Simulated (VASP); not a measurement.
NdZrS2:

```
CELL_PARAMETERS angstrom
4.84034 0.00000 0.00000
0.00000 4.84034 0.00000
0.00000 0.00000 4.76409
ATOMIC_POSITIONS crystal
Nd 0.50000 0.50000 0.50000
Zr 0.00000 0.00000 0.00000
S 0.00000 0.00000 0.50000
S 0.50000 0.50000 0.00000
```

The cell was generated, and may not be a known phase.

```yaml
Program: VASP 6.6.1
Task: relaxation of cell and atoms
Functional: PBE
Potentials_or_basis: VASP PAW PBE potentials, release 64 (Nd_3, Zr_sv, S), 4f in core
Cutoff: 500 eV
k_mesh: 4 × 4 × 4
Occupations: gaussian, width 0.2 eV
Spin: no spin polarisation
```

At the start: pressure 6.8 GPa; volume 27.90 Å³/atom.

**Question.** How do energy, volume and symmetry change on relaxing?

**Answer.** Over 9 steps the energy falls by 1105.3 meV/atom and the volume is 20.86 Å³/atom (-25.2 %); space group P4/mmm (No. 123, to 0.1 Å) before and after.

The path:
| step | energy change (eV) | largest force (eV/Å) | pressure (GPa) | volume (Å³) |
| --- | --- | --- | --- | --- |
| 1 | 0.0000 | 0.0000 | 6.79 | 111.62 |
| 2 | -1.3375 | 0.0000 | -16.01 | 125.23 |
| 3 | -1.7936 | 0.0000 | -12.91 | 119.52 |
| 4 | -4.2461 | 0.0000 | -6.26 | 90.18 |
| 5 | -4.2901 | 0.0000 | -3.52 | 87.59 |
| 6 | -4.4172 | 0.0000 | 0.12 | 83.59 |
| 7 | -4.4208 | 0.0000 | -0.53 | 84.09 |
| 8 | -4.4207 | 0.0000 | -0.62 | 84.16 |
| 9 | -4.4214 | 0.0000 | 0.26 | 83.44 |

Final structure:
```
CELL_PARAMETERS angstrom
3.89459 0.00000 0.00000
0.00000 3.89459 0.00000
0.00000 0.00000 5.50104
ATOMIC_POSITIONS crystal
Nd 0.50000 0.50000 0.50000
Zr 0.00000 0.00000 0.00000
S 0.00000 0.00000 0.50000
S 0.50000 0.50000 0.00000
```

Caveat: the volume moved by over 15 % at a fixed basis, so the end points are rough; the highest band isn't always empty, so the run may have too few bands; the run has no spin polarisation.

Time and hardware: the PBE cell relaxation behind this (4 atoms in its input) took 3.9 min (wall time) on one MPI rank of Intel Xeon 6975P-C (Granite Rapids). Launch command: `mpirun -np 1 vasp_std > vasp.out`. The host was shared, so the time is rough.

A closer look at the VASP input:

There is a warning in the output of the VASP run above:

```
Your highest band is occupied at some k-points! Unless you are
performing a calculation for an insulator or semiconductor, without
unoccupied bands, you have included TOO FEW BANDS!! Please increase
the parameter NBANDS in file INCAR to ensure that the highest band
is unoccupied at all k-points. It is always recommended to include
a few unoccupied bands to accelerate the convergence of
molecular-dynamics runs (even for insulators or semiconductors),
since the presence of unoccupied bands improves wavefunction
prediction and helps to suppress 'band-crossings'.
```

With 21 bands the highest one wasn't always empty. A run without an empty band can't tell whether further states should be occupied, and if they should, its results are off.

So the calculation was run again with this line in the INCAR, all else as before:

```
NBANDS = 30
```

The warning no longer appears.

|  | first run | second run |
| --- | --- | --- |
| energy per atom, σ → 0 (eV) | -6.9612 | -6.9636 |
| relaxed volume per atom (Å³) | 20.86 | 20.85 |
| relaxed length of the first cell vector (Å) | 3.895 | 3.894 |
| relaxed length of the third cell vector (Å) | 5.501 | 5.500 |

With the change the energy per atom falls by 0.0024 eV. As far as this setting goes, the second run's values are the better ones. But the second run ends far from its input cell, whose plane waves it kept, so it should be relaxed again from there. The other settings and the input cell are as before, and weren't tested.

Both runs used VASP 6.6.1, the later one in a build with local bug fixes that don't change this comparison. The second took 222 s on one core of an Intel Xeon 6975P-C, on a shared host.
